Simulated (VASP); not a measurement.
# A VASP study of SbMo2N (PBE): structure first, properties next

Wanted: the relaxed cell of SbMo2N and its properties. The steps: full relaxation (PBE), second relaxation, density, ELF and potential (PBE), bands along the symmetry lines (PBE), density of states (PBE), zone-centre phonons (PBE), core levels (PBE), independent-particle dielectric function (PBE) and self-consistent run (PBE) with a changed input. The cell is invented: it takes the structure of COD entry 1539074, MoP (space group 187 there), with some of its atoms replaced by other elements, volume scaled by an estimate. It may not be a known or stable phase.

Method: PBE, no spin polarisation; plane waves and PAW (Sb, Mo_sv, N); invented cell, in VASP 6.6.1.

Report form: the programs' logs are mostly left out.

## (1) The structure

Before any relaxation, the start is as follows. The structure is hexagonal, space group P-6m2 (No. 187). Conventional cell: a = 3.180 Å, b = 3.180 Å, c = 6.296 Å, α = 90.00°, β = 90.00°, γ = 120.00°. Nearest to Sb lie 6 Mo at 2.42 Å. Mo has 3 N at 2.42 Å and 3 Sb at 2.42 Å nearest. Nearest to N lie 6 Mo at 2.42 Å. It derives from MoP. It takes the structure of COD entry 1539074, MoP (space group 187 there), with some of its atoms replaced by other elements, volume scaled by an estimate. Farther neighbours and most contacts between anions are not listed.

## (2) Full relaxation (PBE)

The start need not lie at this functional's minimum. ISIF = 3 frees volume, shape and positions, and EDIFFG sets the threshold on forces and stress at which the search stops. PBE, the usual starting point, adds the gradient of the density.

File INCAR:

```
SYSTEM = SbMo2N
PREC = Accurate
ENCUT = 520
EDIFF = 1E-06
NELM = 100
ISMEAR = -1
SIGMA = 0.05
LREAL = .FALSE.
ALGO = Normal
GGA = PE
NBANDS = 25
LORBIT = 11
LWAVE = .FALSE.
LCHARG = .FALSE.
KPAR = 2
IBRION = 2
NSW = 60
ISIF = 3
EDIFFG = -0.01
```

File POSCAR:

```
SbMo2N
1.0
    3.1795960000      0.0000000000      0.0000000000
   -1.5897980000      2.7536110000      0.0000000000
    0.0000000000      0.0000000000      6.2960540000
Sb Mo N
1 2 1
Direct
    0.3333333300      0.6666666700      0.0000000000
    0.0000000000      0.0000000000      0.2500000000
    0.0000000000      0.0000000000      0.7500000000
    0.3333333300      0.6666666700      0.5000000000
```

File KPOINTS:

```
Automatic mesh
0
Gamma
8 8 4
0 0 0
```

PAW data sets: Sb, Mo_sv and N (PBE family, release 64).

Run with:

```console
$ mpirun -np 2 vasp_std
```

It took 2.2 min on 2 MPI ranks of AMD EPYC 9R14 (Zen 4), shared host; peak memory 0.37 GiB.

This run has no spin polarisation, although Mo can carry a moment. The k-mesh is coarse for a metal. LASPH is off, so gradient terms of the non-spherical density inside the spheres are left out; for open d or f shells this can shift gaps and moments. The run keeps the 12 symmetry operations of its start, so it cannot find a distortion of lower symmetry.

The steps of the relaxation:

```
step  energy less that of the first step (eV)  largest force (eV/Å)  pressure (GPa)  volume (Å³)
   1                                   0.0000               10.2625           40.73        55.12
   2                                  -0.1794                2.0051          -32.26        87.98
   3                                  -3.1364                2.4274          -21.27        67.52
   4                                  -3.1935                2.7746          -18.35        66.13
   5                                  -3.2053                3.1354          -15.31        64.90
   6                                  -4.1892                0.9744           10.67        56.45
   7                                  -4.2456                0.1758            3.77        57.80
   8                                  -4.3789                0.6058           -0.27        58.37
   9                                  -4.3849                0.5063            0.20        58.28
  10                                  -4.3943                0.1234           -1.43        58.38
  11                                  -4.3951                0.0095           -1.11        58.36
  12                                  -4.3951                0.0348            1.11        57.72
  13                                  -4.3962                0.0116           -0.01        58.04
  14                                  -4.3962                0.0110            0.01        58.05
  15                                  -4.3959                0.0004           -0.57        58.20
  16                                  -4.3962                0.0112           -0.05        58.05
  17                                  -4.3962                0.0020           -0.03        58.05
```

```
conventional cell, symmetrised  before  after  change
                         a (Å)   3.180  3.114  -2.1 %
                         b (Å)   3.180  3.114  -2.1 %
                         c (Å)   6.296  6.914  +9.8 %
              volume (Å³/atom)   13.78  14.51  +5.3 %
```

The atoms that moved most (Å, as changes of fractional coordinates times the final cell):

```
atom     dx     dy      dz  length
 Mo2  0.000  0.000   0.423   0.423
 Mo3  0.000  0.000  -0.423   0.423
```

Final coordinates:

```xyz
4
Lattice="3.1136 0.0000 0.0000 -1.5568 2.6964 0.0000 0.0000 0.0000 6.9142" Properties=species:S:1:pos:R:3 pbc="T T T"
Sb    0.0000    1.7976    0.0000
Mo    0.0000    0.0000    2.1514
Mo    0.0000    0.0000    4.7628
N     0.0000    1.7976    3.4571
```

Numbers from this step:

* electrons: 38
* bands: 25
* irreducible k points: 30
* symmetry operations: 12
* free energy (TOTEN): -33.78 eV
* energy at zero smearing: -33.77 eV
* Fermi energy: 12.21 eV
* pressure: -0.02872 GPa
* metallic, judged on the points sampled: yes
* SCF cycles over all ionic steps: 143

It ends with a largest force of 0.002 eV/Å and a pressure of -0.03 GPa.

## (3) Second relaxation

A relaxation keeps the plane waves of the cell it began with, so it is repeated from the new cell, on a basis made for it.

INCAR is that of step 2.

File POSCAR:

```
SbMo2N
1.0
    3.1135837604      0.0000000000      0.0000000000
   -1.5567918802      2.6964427163      0.0000000000
    0.0000000000      0.0000000000      6.9141503104
Sb Mo N
1 2 1
Direct
    0.3333333300      0.6666666700      0.0000000000
    0.0000000000      0.0000000000      0.3111545610
    0.0000000000      0.0000000000      0.6888454390
    0.3333333300      0.6666666700      0.5000000000
```

KPOINTS is that of step 2.

Run with:

```console
$ mpirun -np 2 vasp_std
```

The job ended after 27 s (2 MPI ranks; peak memory 0.36 GiB).

Little changed from the start: no atom moved by 0.005 Å and no cell edge by 0.1 %.

Numbers from this step:

| Item | Value |
| --- | --- |
| Fermi energy | 12.20 eV |
| pressure | -0.07484 GPa |
| SCF cycles over all ionic steps | 25 |

It ends with a largest force of 0.008 eV/Å and a pressure of -0.07 GPa. The volume moved by only 0.05 %, so the volume is settled.

## (4) Density, ELF and potential (PBE)

The relaxed cell gets a fresh self-consistent run, on a basis set for its own volume, to fix the density and to check the remaining stress.

INCAR: that of step 3 with these lines changed.

```diff
@@ -13,7 +13,5 @@
 LWAVE = .FALSE.
-LCHARG = .FALSE.
-KPAR = 2
-IBRION = 2
-NSW = 60
-ISIF = 3
-EDIFFG = -0.01
+LCHARG = .TRUE.
+ISIF = 2
+LELF = .TRUE.
+LVHAR = .TRUE.
```

File POSCAR:

```
SbMo2N
1.0
    3.1132811107      0.0000000000      0.0000000000
   -1.5566405554      2.6961806140      0.0000000000
    0.0000000000      0.0000000000      6.9188880860
Sb Mo N
1 2 1
Direct
    0.3333333300      0.6666666700      0.0000000000
    0.0000000000      0.0000000000      0.3111528614
    0.0000000000      0.0000000000      0.6888471386
    0.3333333300      0.6666666700      0.5000000000
```

KPOINTS is that of step 3.

Run with:

```console
$ mpirun -np 2 vasp_std
```

Run time: 16 s. Hardware: 2 MPI ranks; peak memory 0.28 GiB.

Numbers from this step:

```yaml
electronic_steps: 14
bands: 26
pressure: -0.08031 GPa
```

Valence electrons inside each PAW sphere by angular momentum. Sphere charges, by row:

```
atom  s (e)  p (e)  d (e)  tot (e)
 Sb1  1.103  1.355  0.104    2.561
 Mo2  2.256  6.172  3.969     12.4
 Mo3  2.256  6.172  3.969     12.4
  N4  1.242  2.393      0    3.635
```

Valence density in the ac plane at fractional y = 0.667, with atoms of Sb and N within 0.2 Å of it. It is the smooth field of the valence electrons, not physical close to the nuclei.

Ten even steps from '0' (-0.3 e/Å³) to '9' (3.6 e/Å³), each cell a mean:
```
1111000011111111
1111111111111111
1111111111111111
1111111111111111
1111111111111111
1111111111112222
2111111111122332
2111111111122332
1111222111112222
1123444322111111
1235788642111111
1246999853211111
1236899753211111
1123455432111111
1112222221112221
2111111111122332
2111111111122332
1111111111112222
1111111111111111
1111111111111111
1111111111111111
1111111111111111
1111000111111111
1111000011111111
```
Columns run along a (3.1 Å), rows up along c (6.9 Å). Atoms in or near the plane, at fractional coordinates: Sb at (0.33, 0.00), N at (0.33, 0.50).

Electrostatic potential energy in the ac plane at fractional y = 0.667, with atoms of Sb and N within 0.2 Å of it. With pseudopotentials it is smooth inside the atoms' cores, unlike the true potential.

Ten even steps from '_' (-84 eV) to '@' (0 eV), each cell a mean:
```
%%**--__________..==##@@@@@@@@@@
@@##++::..____..--**%%@@@@@@@@@@
@@@@%%##++++++**##%%@@@@@@@@@@@@
@@@@@@@@%%%%%%@@@@@@@@@@@@@@@@@@
@@@@@@@@@@@@@@@@@@@@@@@@@@@@@@@@
@@@@@@@@@@@@@@@@@@@@@@%%%%%%%%%%
%%@@@@@@@@@@@@@@@@@@@@%%########
%%@@@@@@@@@@@@@@@@@@@@%%##**####
%%@@@@@@@@@@@@@@@@@@@@%%%%####%%
@@@@@@@@%%####%%@@@@@@@@@@@@@@@@
@@@@@@**======++##@@@@@@@@@@@@@@
@@@@%%==--++++--++@@@@@@@@@@@@@@
@@@@%%++--======**@@@@@@@@@@@@@@
@@@@@@%%##****##@@@@@@@@@@@@@@@@
@@@@@@@@@@@@@@@@@@@@@@@@%%%%%%%%
%%@@@@@@@@@@@@@@@@@@@@%%########
%%@@@@@@@@@@@@@@@@@@@@%%##****##
%%@@@@@@@@@@@@@@@@@@@@%%%%####%%
@@@@@@@@@@@@@@@@@@@@@@@@@@%%%%@@
@@@@@@@@@@@@@@@@@@@@@@@@@@@@@@@@
@@@@%%####****##%%@@@@@@@@@@@@@@
@@%%**==::::::--++##%%@@@@@@@@@@
%%**--..________..==##@@@@@@@@@@
%%++::____________--**%%@@@@@@@@
```
Columns run along a (3.1 Å; values clipped at the 3rd and 97th percentile), rows up along c (6.9 Å). Atoms in or near the plane, at fractional coordinates: Sb at (0.33, 0.00), N at (0.33, 0.50).

ELF in the ac plane at fractional y = 0.667, with atoms of Sb and N within 0.2 Å of it. It is the smooth field of the valence electrons, not physical close to the nuclei.

Ten even steps from '0' (0.12) to '9' (0.80), each cell a mean:
```
7888656788875345
7899877899875345
6899988998764234
4677877877532112
1234444443210000
1111111111111111
2100000000123333
2001122100124443
1124666531012332
1369999985200000
2699867998510000
4899512699731001
3799745899620001
1479999996300000
0136788752101221
1001233210023443
2100000000123443
1111111111111221
1223333332110000
3466777765421001
6789888898753224
7899888899864335
7898766789875345
7887645688875345
```
Columns run along a (3.1 Å), rows up along c (6.9 Å). Atoms in or near the plane, at fractional coordinates: Sb at (0.33, 0.00), N at (0.33, 0.50).

In this run the pressure is -0.08 GPa, small enough to go on; single stress components reach 0.10 GPa.

## (5) Bands along the symmetry lines (PBE)

The mesh alone shows little of the dispersion and can miss band extrema, so KPOINTS_OPT adds a path through the symmetry points after the self-consistent cycle.

File INCAR:

```
SYSTEM = SbMo2N
PREC = Accurate
ENCUT = 520
EDIFF = 1E-06
NELM = 100
ISMEAR = -1
SIGMA = 0.05
LREAL = .FALSE.
ALGO = Normal
GGA = PE
NBANDS = 33
LORBIT = 11
LWAVE = .FALSE.
LCHARG = .FALSE.
KPAR = 2
```

POSCAR is that of step 4.

KPOINTS is that of step 4.

File KPOINTS_OPT:

```
Line mode
16
Line-mode
Reciprocal
  0.00000000   0.00000000   0.00000000 GAMMA
  0.50000000   0.00000000   0.00000000 M

  0.50000000   0.00000000   0.00000000 M
  0.33333333   0.33333333   0.00000000 K

  0.33333333   0.33333333   0.00000000 K
  0.00000000   0.00000000   0.00000000 GAMMA

  0.00000000   0.00000000   0.00000000 GAMMA
  0.00000000   0.00000000   0.50000000 A

  0.00000000   0.00000000   0.50000000 A
  0.50000000   0.00000000   0.50000000 L

  0.50000000   0.00000000   0.50000000 L
  0.33333333   0.33333333   0.50000000 H

  0.33333333   0.33333333   0.50000000 H
  0.00000000   0.00000000   0.50000000 A

  0.50000000   0.00000000   0.50000000 L
  0.50000000   0.00000000   0.00000000 M

  0.33333333   0.33333333   0.00000000 K
  0.33333333   0.33333333   0.50000000 H
```

Run with:

```console
$ mpirun -np 2 vasp_std
```

The job ended after 62 s (2 MPI ranks; peak memory 0.41 GiB; 2 min of CPU time).

Spin-orbit coupling is off here; it can split and shift levels that hold much weight on Sb and Mo by tenths of an eV or more.

Numbers from this step:

- electronic steps: 13
- bands: 33
- pressure: -0.06690 GPa

The electronic bands at the labelled points (eV, zero at the Fermi level; # counts the bands kept in this run):

```
          point     #7     #8     #9    #10    #11   #12   #13   #14
              Γ  -1.28  -1.28  -1.06  -1.06   1.04  1.04  1.15  2.24
0.47 of the way  -2.49  -1.72  -1.08   0.04   0.38  0.82  1.38  2.45
              M  -3.12  -0.98  -0.08   0.49   0.69  1.27  1.59  2.00
0.53 of the way  -3.71  -1.59  -0.70  -0.03   0.57  0.97  1.02  2.13
              K  -3.66  -1.93  -0.68  -0.21   0.00  0.30  1.08  2.34
0.53 of the way  -2.66  -1.87  -1.17   0.39   0.54  0.63  1.30  2.04
              Γ  -1.28  -1.28  -1.06  -1.06   1.04  1.04  1.15  2.24
0.53 of the way  -1.24  -1.24  -1.04  -1.04   0.88  0.88  0.99  2.75
              A  -1.23  -1.23  -1.01  -1.01   0.74  0.74  0.90  2.79
0.47 of the way  -2.53  -1.58  -1.12  -0.55  -0.49  0.39  2.40  2.44
              L  -2.77  -1.21  -0.95  -0.75   1.20  1.84  1.98  2.84
0.53 of the way  -3.06  -2.48  -0.74  -0.65   1.19  1.30  2.29  2.30
              H  -4.30  -2.19  -0.80  -0.59   1.22  1.51  1.61  2.01
0.47 of the way  -2.61  -2.32  -1.32  -0.93   0.19  0.79  2.25  2.49
              A  -1.23  -1.23  -1.01  -1.01   0.74  0.74  0.90  2.79
      jump to L  -2.77  -1.21  -0.95  -0.75   1.20  1.84  1.98  2.84
0.53 of the way  -3.00  -1.11  -0.60  -0.15   0.96  1.64  1.99  2.28
              M  -3.12  -0.98  -0.08   0.49   0.69  1.27  1.59  2.00
      jump to K  -3.66  -1.93  -0.68  -0.21   0.00  0.30  1.08  2.34
0.53 of the way  -4.02  -2.10  -0.60  -0.51   0.41  0.60  2.13  2.23
              H  -4.30  -2.19  -0.80  -0.59   1.22  1.51  1.61  2.01
```

Of the projections kept (Sb, Mo, N), the largest for each band there, as a share of the weight inside these atoms' spheres; weight between the spheres isn't counted:

```
point       #7       #8       #9      #10      #11      #12      #13      #14
    Γ  Mo 0.95  Mo 0.95  Mo 0.99  Mo 0.99  Mo 0.99  Mo 0.99  Mo 0.65  Mo 0.68
    M  Mo 0.94  Mo 0.71  Mo 0.50  Mo 0.98  Mo 0.91  Mo 0.84  Mo 0.78  Mo 1.00
    K  Mo 0.63  Mo 0.97  Mo 0.85  Mo 0.99  Mo 0.84  Mo 0.86  Mo 0.96  Mo 0.88
    Γ  Mo 0.95  Mo 0.95  Mo 0.99  Mo 0.99  Mo 0.99  Mo 0.99  Mo 0.65  Mo 0.68
    A  Mo 0.97  Mo 0.97  Mo 0.99  Mo 0.99  Mo 0.95  Mo 0.95  Mo 0.55  Mo 0.65
    L  Mo 0.93  Mo 0.80  Mo 0.75  Mo 0.76  Mo 0.90  Mo 0.78  Mo 1.00  Mo 0.81
```

There is no gap at this level.

## (6) Density of states (PBE)

Here the states are counted by energy and projected on the atoms. The mesh is finer than in the run before.

INCAR: that of step 5 with these lines changed.

```diff
@@ -5,3 +5,3 @@
 NELM = 100
-ISMEAR = -1
+ISMEAR = -5
 SIGMA = 0.05
@@ -15 +15,2 @@
 KPAR = 2
+NEDOS = 2001
```

POSCAR is that of step 5.

File KPOINTS:

```
Automatic mesh
0
Gamma
12 12 5
0 0 0
```

Run with:

```console
$ mpirun -np 2 vasp_std
```

Elapsed: 34 s, on 2 MPI ranks; peak memory 0.43 GiB.

Force components of up to 0.11 eV/Å appear here. Mesh or smearing differ from those of the relaxation, so its positions hold an error of that kind, and the forces of a metal with tetrahedra are inexact too. With tetrahedra the forces and stress of a metal are not exact derivatives of the energy.

Numbers from this step:

- electronic steps: 15
- irreducible k points: 57
- free energy (TOTEN): -33.76 eV
- Fermi energy: 12.21 eV
- pressure: -0.1332 GPa
- DOS at the Fermi level, one point of the energy grid: 2.150 states/eV/cell

The density of states has structure finer than the step of the table below, so its rows give means over 0.5 eV, whole bins alone (the curve runs from -12.0 to 4.62 eV). Peaks (eV: height): total -4.89: 9.78, -4.02: 7.45, -0.66: 6.76, 3.29: 6.99; Mo d -0.66: 4.20, 0.76: 3.73, 2.21: 3.60, 3.29: 3.88; N p -6.84: 1.07, -5.89: 1.71, -5.51: 1.58, -4.89: 3.54; Sb p -4.02: 1.29, -0.86: 0.432, -0.66: 0.567, 3.83: 0.363; Sb s -9.58: 0.528, -9.08: 0.284, 1.25: 0.137.

States under -12.0 eV and over 4.6 eV are left out. Density of states against energy, zero at the Fermi level; means over each step; values in states/eV/cell:

```
energy (eV)    total     Mo d      N p     Sb p     Sb s
      -11.5    0.397   0.0148   7.9e-4   0.0153    0.181
      -11.0    0.416   0.0187  0.00105   0.0174    0.189
      -10.5    0.446   0.0253  0.00145   0.0182    0.207
      -10.0    0.539   0.0368  0.00236   0.0177    0.261
       -9.5    0.674   0.0545  0.00324   0.0141    0.345
       -9.0    0.338   0.0298  0.00106  0.00509    0.183
       -8.5  0.00784   7.1e-4   1.2e-5   7.3e-5  0.00441
       -8.0        0        0        0        0        0
       -7.5   0.0946  0.00756   0.0159  0.00840   2.2e-4
       -7.0     1.77    0.369    0.378    0.129   0.0129
       -6.5     2.92    0.612    0.656    0.198   0.0283
       -6.0     2.87    0.699    0.732    0.171   0.0401
       -5.5     2.71    0.757    0.796    0.116   0.0362
       -5.0     3.69     1.12     1.19    0.157   0.0341
       -4.5     1.71    0.392    0.275    0.252   0.0310
       -4.0     3.47     1.09    0.332    0.593   0.0196
       -3.5     1.62    0.831   0.0525    0.173   0.0174
       -3.0     2.20     1.34   0.0397    0.125  0.00921
       -2.5     1.07    0.651   0.0157   0.0566  0.00846
       -2.0     2.30     1.38   0.0519   0.0737  0.00757
       -1.5     2.08     1.27   0.0954   0.0559  0.00296
       -1.0     3.84     2.36    0.158    0.263  0.00850
       -0.5     3.21     2.04    0.136    0.203   0.0137
        0.0     2.18     1.61   0.0567   0.0499   0.0149
        0.5     3.31     2.54   0.0801   0.0732   0.0462
        1.0     3.16     2.31    0.104   0.0683    0.104
        1.5     2.03     1.39   0.0895   0.0659   0.0930
        2.0     3.74     2.59    0.195    0.128   0.0780
        2.5     3.92     2.49    0.346    0.164   0.0556
        3.0     3.02     1.80    0.380    0.149   0.0307
        3.5     3.19     1.71    0.408    0.196   0.0393
        4.0     2.42     1.07    0.237    0.289   0.0387
```

Force by atom:

```
atom  x (eV/Å)  y (eV/Å)  z (eV/Å)   size
 Sb1     0.000     0.000     0.000  0.000
 Mo2     0.000     0.000    -0.111  0.111
 Mo3     0.000     0.000     0.111  0.111
  N4     0.000     0.000     0.000  0.000
```

The finer mesh and the other smearing move the Fermi level by +0.01 eV from the 8×8×4 run, a small shift, which tests the Fermi level alone. Of the states within 0.3 eV of the Fermi level, the largest shares in the PAW spheres are Mo d 74 %. The rest lies in smaller channels or between the spheres.

## (7) Zone-centre phonons (PBE)

Zone-centre modes test whether the atoms sit at a minimum within this cell. IBRION = 8 takes the force constants from linear response, which needs tightly converged orbitals.

File INCAR:

```
SYSTEM = SbMo2N
PREC = Accurate
ENCUT = 520
EDIFF = 1E-08
NELM = 100
ISMEAR = -1
SIGMA = 0.05
LREAL = .FALSE.
ALGO = Normal
GGA = PE
NBANDS = 25
LORBIT = 11
LWAVE = .FALSE.
LCHARG = .FALSE.
KPAR = 2
IBRION = 8
ISIF = 2
```

POSCAR is that of step 6.

File KPOINTS:

```
Automatic mesh
0
Gamma
8 8 4
0 0 0
```

Run with:

```console
$ mpirun -np 2 vasp_std
```

The job ended after 8.2 min (2 MPI ranks; peak memory 1 GiB; 16 min of CPU time).

Energies printed during the response cycles are not total energies of the cell.

This step gave:

```
bands                     : 25
irreducible k points      : 30
pressure of the cell      : -0.06896 GPa
largest force of the cell : 0.008335 eV/Å
Fermi energy              : 12.20 eV
```

Modes at Γ, with each element's share of the kinetic energy:

```
mode  frequency (cm⁻¹)  symmetry  Sb %  Mo %  N %
   1              -0.3  acoustic    37    59    4
   2              -0.2  acoustic    37    59    4
   3              -0.2  acoustic    37    59    4
   4             138.5        E'    63    34    3
   5             138.5        E'    63    34    3
   6             172.4       E''     0   100    0
   7             172.4       E''     0   100    0
   8             187.7      A2''    61    39    0
   9             275.2       A1'     0   100    0
  10             392.7      A2''     2     2   96
  11             404.0        E'     0     8   92
  12             404.0        E'     0     8   92
```

Displacements in mode 4 (138.5 cm⁻¹), the largest set to 1:
```
Sb1 -1.00  0.00  0.00
Mo2  0.58  0.00  0.00
Mo3  0.58  0.00  0.00
N4   0.69  0.00  0.00
```

Displacements in mode 9 (275.2 cm⁻¹), the largest set to 1:
```
Sb1  0.00  0.00  0.00
Mo2  0.00  0.00 -1.00
Mo3  0.00  0.00  1.00
N4   0.00  0.00  0.00
```

The three acoustic modes lie within 0.3 cm⁻¹ of zero, and all others are real. By the characters of their eigenvectors the optical modes sort into (cm⁻¹) Raman active: E' 139, E'' 172, A1' 275, E' 404; infrared active: E' 139, A2'' 188, A2'' 393, E' 404.

## Rerun: forces from the tetrahedron method in a metal

The density-of-states run of SbMo2N at PBE uses tetrahedra with Blöchl's corrections (ISMEAR = -5). They suit a density of states and total energies. But the corrected occupations don't make the energy stationary, so in a metal the forces that VASP prints with them can be wrong.

Below, "first run" is the density-of-states run of SbMo2N at PBE. The reruns keep the cell and the mesh, and use Methfessel-Paxton smearing. Changes from the first run's INCAR to the rerun's:

```diff
-ISMEAR = -5
+ISMEAR = 1
-SIGMA = 0.05
+SIGMA = 0.1
```

The runs side by side:

| run | ISMEAR | SIGMA (eV) | largest force (eV/Å) | wall time |
| --- | --- | --- | --- | --- |
| first run | -5 | 0.05 | 0.111 | 34 s on 2 ranks |
| the same again | -5 | 0.05 | 0.111 | 22 s on 2 ranks |
| test | 1 | 0.2 | 0.009 | 24 s on 2 ranks |
| rerun | 1 | 0.1 | 0.018 | 23 s on 2 ranks |

The last two rows agree within 0.009 eV/Å, so the tabulated values have converged to about that. The first run was on 2 MPI ranks of AMD EPYC 9R14 (Zen 4), shared host. The later ones used another build of VASP 6.6.1, on AMD EPYC (Zen 4) in virtual machines on shared hosts.

The largest force goes from 0.111 to 0.018 eV/Å. So the atoms are close to rest on this mesh too. The forces of that run came from the tetrahedron method, not from its denser mesh or from a structure that isn't relaxed. Its density of states stands.

[end of part 1 of 2]

[Lines on the potential files, build, host, timing and source positions are cut from VASP's logs without a mark.]

[Logs are printed without paths, hosts, clocks, repeated set-up lines and the standing remarks that a program may print on its own settings, such as how far it seeks lower states.]

[Hosts, paths, dates, database ids (printed as entryN), source tags and the programs' standing remarks are cut or masked in the printed files.]

[A measured line is paired with the nearest computed mode of its activity, which favours agreement.]

[In band tables of VASP the shares of atoms and orbitals are scaled to a sum of 1 inside the atoms' spheres.]
